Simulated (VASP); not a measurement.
Set up this calculation in VASP 6.6.1, as the native input.

```yaml
Task: relaxation of cell and atoms
Functional: LDA
Potentials_or_basis: VASP PAW LDA potentials, release 64 (Mg_sv)
Cutoff: 600 eV
k_mesh: 16 × 16 × 8
Occupations: gaussian, width 0.05 eV
Spin: no spin polarisation
Dipole_correction: no
Further_INCAR_settings: ALGO = Normal; EDIFF = 1e-07; IBRION = 2; EDIFFG = -0.01; NSW = 80; ISIF = 3
```

The structure of Mg lies in POSCAR:

```
Mg
1.0
    3.2100000000      0.0000000000      0.0000000000
   -1.6050000000      2.7799415461      0.0000000000
    0.0000000000      0.0000000000      5.2130400000
Mg
2
Direct
    0.3333333333      0.6666666667      0.7500000000
    0.6666666667      0.3333333333      0.2500000000
```

These files were run (other wordings do the same):

INCAR

```
PREC     = Accurate       # precision mode
ENCUT    = 600            # plane-wave cutoff, eV
EDIFF    = 1E-7           # SCF threshold, eV
ISMEAR   = 0              # smearing method
SIGMA    = 0.05           # smearing width, eV
LREAL    = F              # projectors in reciprocal space
LASPH    = T              # aspherical terms in the spheres
NELM     = 120            # most SCF steps
ALGO     = Normal         # electronic algorithm
ISIF     = 3              # what is computed and relaxed
LWAVE    = F              # write WAVECAR
LCHARG   = F              # write CHGCAR
IBRION   = 2              # ionic algorithm
NSW      = 80             # ionic steps
EDIFFG   = -0.01          # ionic threshold
GGA_COMPAT= F            
NELMIN   = 4
```

KPOINTS

```
regular mesh
0
Gamma
  16 16 8
```

Potentials or basis: VASP PAW LDA potentials, release 64 (Mg_sv).

Launch:

```console
$ cat potpaw_LDA.64/Mg_sv/POTCAR > POTCAR
$ mpirun -np 1 vasp_std > vasp.out
```

It gave:

```json
{
  "Relaxed volume": "21.33 Å³/atom",
  "Relaxed cell": "a = 3.129 Å, b = 3.129 Å, c = 5.030 Å, α = 90.00°, β = 90.00°, γ = 120.00°",
  "Space group after relaxing (to 0.1 Å)": "P6_3/mmc (No. 194)",
  "Energy gained by relaxing": "18.3 meV/atom",
  "Ionic steps": "7",
  "Pressure after relaxing": "0.0 GPa",
  "Band gap on the k mesh": "zero (bands 10 and 11 overlap by 2.16 eV)"
}
```

Caveat: the cutoff is under 1.25 times the usual one of these potentials, so pressure, stress and relaxed cells hold a basis-set (Pulay) error.

It took 5.6 min on 1 thread of Intel(R) Xeon(R) Platinum 8259CL CPU @ 2.50GHz (Skylake/Cascade Lake) (shared host), peak memory 0.22 GiB.

A second look at the settings:

There is a fault in the input of the VASP run above. ENCUT = 600 eV leaves little margin over the default cutoff (ENMAX) of the Mg_sv potential. An incomplete basis shows most in the stress, where it acts as a false pressure (Pulay stress), and so also in a relaxed cell. The usual choice for stresses is about 1.3 times the largest ENMAX.

The run was repeated with this line in the INCAR, and nothing else changed:

```
ENCUT = 650
```

|  | first run | second run |
| --- | --- | --- |
| relaxed volume per atom (Å³) | 21.33 | 21.25 |
| relaxed length of the first cell vector (Å) | 3.129 | 3.125 |
| relaxed length of the third cell vector (Å) | 5.030 | 5.025 |

Here the values hardly move, which could only be known by checking.

Both runs used VASP 6.6.1, the later one in a build with local bug fixes that don't change this comparison. The second took 259 s on one core of an Intel Xeon 6975P-C, on a shared host.
